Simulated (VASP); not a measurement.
A run of VASP 6.6.1 is set up as follows.

Contents of INCAR:

```
PREC = Accurate
ENCUT = 600
EDIFF = 1E-6
ISMEAR = 0
SIGMA = 0.1
LREAL = False
LASPH = True
NELM = 120
ALGO = Normal
ISIF = 2
LWAVE = False
LCHARG = False
GGA = PE
NBANDS = 15
GGA_COMPAT = False
```

KPOINTS

```
Automatic mesh
0
Gamma
  15 15 12
```

The input POSCAR:

```
MgB2
1.0
    2.9344923484      0.0000000000      0.0000000000
   -1.4672461742      2.5413449209      0.0000000000
    0.0000000000      0.0000000000      3.6271894691
Mg B
1 2
Direct
    0.0000000000      0.0000000000      0.0000000000
    0.6666666667      0.3333333333      0.5000000000
    0.3333333333      0.6666666667      0.5000000000
```

Potentials or basis: VASP PAW PBE potentials, release 64 (Mg_sv, B).

Run with:

```sh
$ cat potpaw_PBE.64/Mg_sv/POTCAR potpaw_PBE.64/B/POTCAR > POTCAR
$ mpirun -np 1 vasp_std > vasp.out
```

(1) What does it give for the pressure?

(2) Estimate the band gap on the k mesh.

Results:

(1) 15.2 GPa.

(2) zero (band 8 reaches 7.14 eV, above the bottom of band 9 at 3.66 eV).

Caveat: the cell differs from its parent crystal (biaxial strain in the a-b plane: -4.5 %); the cutoff is under 1.25 times the usual one of these potentials, so pressure, stress and relaxed cells hold a basis-set (Pulay) error.

Follow-up:

A setting needs another look in the VASP run above. ENCUT = 600 eV leaves little margin over the default cutoff (ENMAX) of the Mg_sv potential. An incomplete basis shows most in the stress, where it acts as a false pressure (Pulay stress), and so also in a relaxed cell. The usual choice for stresses is about 1.3 times the largest ENMAX.

The run was repeated with this line in the INCAR, all else as before:

```
ENCUT = 650
```

|  | first run | second run |
| --- | --- | --- |
| pressure (GPa) | 15.15 | 14.95 |

With the change the pressure falls by 0.20 GPa. As far as this setting goes, the second run's values are the better ones. The other settings and the input cell are as before, and weren't tested.

Both runs used VASP 6.6.1, the later one in a build with local bug fixes that don't change this comparison. The second took 32 s on one core of an Intel Xeon 6975P-C, on a shared host.
